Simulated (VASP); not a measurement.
# G0W0: compounds in the rock-salt structure

PBE, GW, VASP 6.6.1. GW scheme: G0W0; Iterations: 1; Empty bands, in units of the plane waves under the response cutoff: 1. Cutoff, mesh and other numerical settings are chosen for each system.

| System | k mesh | Response cutoff (eV) | Quasiparticle gap on the mesh (eV) | Gap of the starting point on the mesh (eV) | Quasiparticle gap at the zone centre (eV) | Starting gap at the zone centre (eV) |
|---|---|---|---|---|---|---|
| CaSe | 4 × 4 × 4 | 160 | 3.74 | 2.02 | 4.72 | 3.34 |
| SnSe | 4 × 4 × 4 | 160 | 0.62 | 0.57 | 6.94 | 6.53 |
| PbSe | 4 × 4 × 4 | 130 | 0.60 | 0.29 | 6.61 | 6.59 |
| LiBr | 4 × 4 × 4 | 160 | 7.21 | 4.91 | 7.21 | 4.91 |
| AgBr | 4 × 4 × 4 | 160 | 1.90 | 0.64 | 3.68 | 2.58 |
| BaTe | 3 × 3 × 3 | 130 | 2.59 | 1.66 | 4.00 | 2.93 |
| PbTe | 4 × 4 × 4 | 130 | ? | ? | ? | ? |
| NaI | 4 × 4 × 4 | 130 | 5.77 | 3.63 | 5.77 | 3.63 |

What does the same calculation give for PbTe?

## Answer

Quasiparticle gap on the mesh (eV): 1.07; Gap of the starting point on the mesh (eV): 0.73; Quasiparticle gap at the zone centre (eV): 5.50; Starting gap at the zone centre (eV): 5.42.

Limits: The gaps are those between levels on the mesh, so band edges that lie off it aren't seen; spin-orbit coupling is left out, which matters most with heavy elements; with meshes this small the screening of crystals with small gaps comes out far too strong, so their corrections aren't converged.

## Input for NaI

INCAR.step1:
```
PREC = Accurate
ENCUT = 450
ISMEAR = 0
SIGMA = 0.05
LASPH = T
LREAL = F
GGA = PE
ALGO = Normal
EDIFF = 1E-8
NELM = 150
LWAVE = T
LCHARG = F
KPAR = 4
```

INCAR.step2, as INCAR.step1 but for:
```
- ALGO = Normal
- NELM = 150
+ ALGO = Exact
+ NELM = 1
+ ISTART = 1
+ NBANDS = 236
+ LOPTICS = T
```

INCAR.step3:
```
PREC = Accurate
ENCUT = 450
ISMEAR = 0
SIGMA = 0.05
LASPH = T
LREAL = F
GGA = PE
ALGO = EVGW0
NBANDS = 236
NBANDSGW = 12
ENCUTGW = 130
NOMEGA = 48
PRECFOCK = Fast
ISTART = 1
LWAVE = F
LCHARG = F
NELMGW = 1
KPAR = 4
```

KPOINTS:
```
k-points
0
Gamma
  4 4 4
```

POSCAR:
```
NaI
1.0
    0.0000000000      3.2364000000      3.2364000000
    3.2364000000      0.0000000000      3.2364000000
    3.2364000000      3.2364000000      0.0000000000
I Na
1 1
Direct
    0.5000000000      0.5000000000      0.5000000000
    0.0000000000      0.0000000000      0.0000000000
```

Commands (each step's output is kept before the next begins):
```
cat potpaw_PBE.64/I_GW/POTCAR potpaw_PBE.64/Na_sv_GW/POTCAR > POTCAR
cp INCAR.step1 INCAR
mpirun -np 4 vasp_std > vasp.out
cp INCAR.step2 INCAR
mpirun -np 4 vasp_std > vasp.out
cp INCAR.step3 INCAR
mpirun -np 4 vasp_std > vasp.out
```

Run times: 8 timed runs behind this (inputs of 2 atoms) took 12 s to 2.8 min of wall time each (median 68 s), on 4 MPI ranks of various AMD EPYC and Intel Xeon processors. The hosts were shared, so the times are rough.

Checking the settings:

There is a warning in the output of one of the VASP runs behind these results (AgBr, GW on PBE, 4×4×4 mesh):

```
Automatic setting of frequency mesh for GW failed. Frequency mesh
properly not suitable for determining QP energies. Consider
increasing number of kpoints.
```

The frequency grid, with NOMEGA = 48 and OMEGAMAX left to VASP, is too coarse for a Kohn–Sham gap of 0.64 eV. The warning speaks of k-points, but it appears when OMEGAMAX/NOMEGA is more than about half the Kohn–Sham gap, and a denser frequency grid ends it on the same k mesh.

The run was repeated with these lines in the INCAR, all else as before:

```
NOMEGA = 112
OMEGAMAX = 30
```

The warning no longer appears. A third run, with NOMEGA = 208, tests whether that is enough.

|  | first run | second run | third run |
| --- | --- | --- | --- |
| quasiparticle gap (eV) | 1.90 | 1.90 | 1.88 |
| least direct quasiparticle gap (eV) | 3.68 | 3.66 | 3.65 |

Here the coarse grid did little harm: the three values of the gap lie within 0.02 eV, and those of the direct gap within 0.03 eV. That could only be known by checking. The k mesh, the bands and the response cutoff are unchanged, so this says nothing about their convergence.

All runs used VASP 6.6.1, the later ones in a build with local bug fixes that don't change this comparison. The second took 171 s on one core of an Intel Xeon 6975P-C, on a shared host.
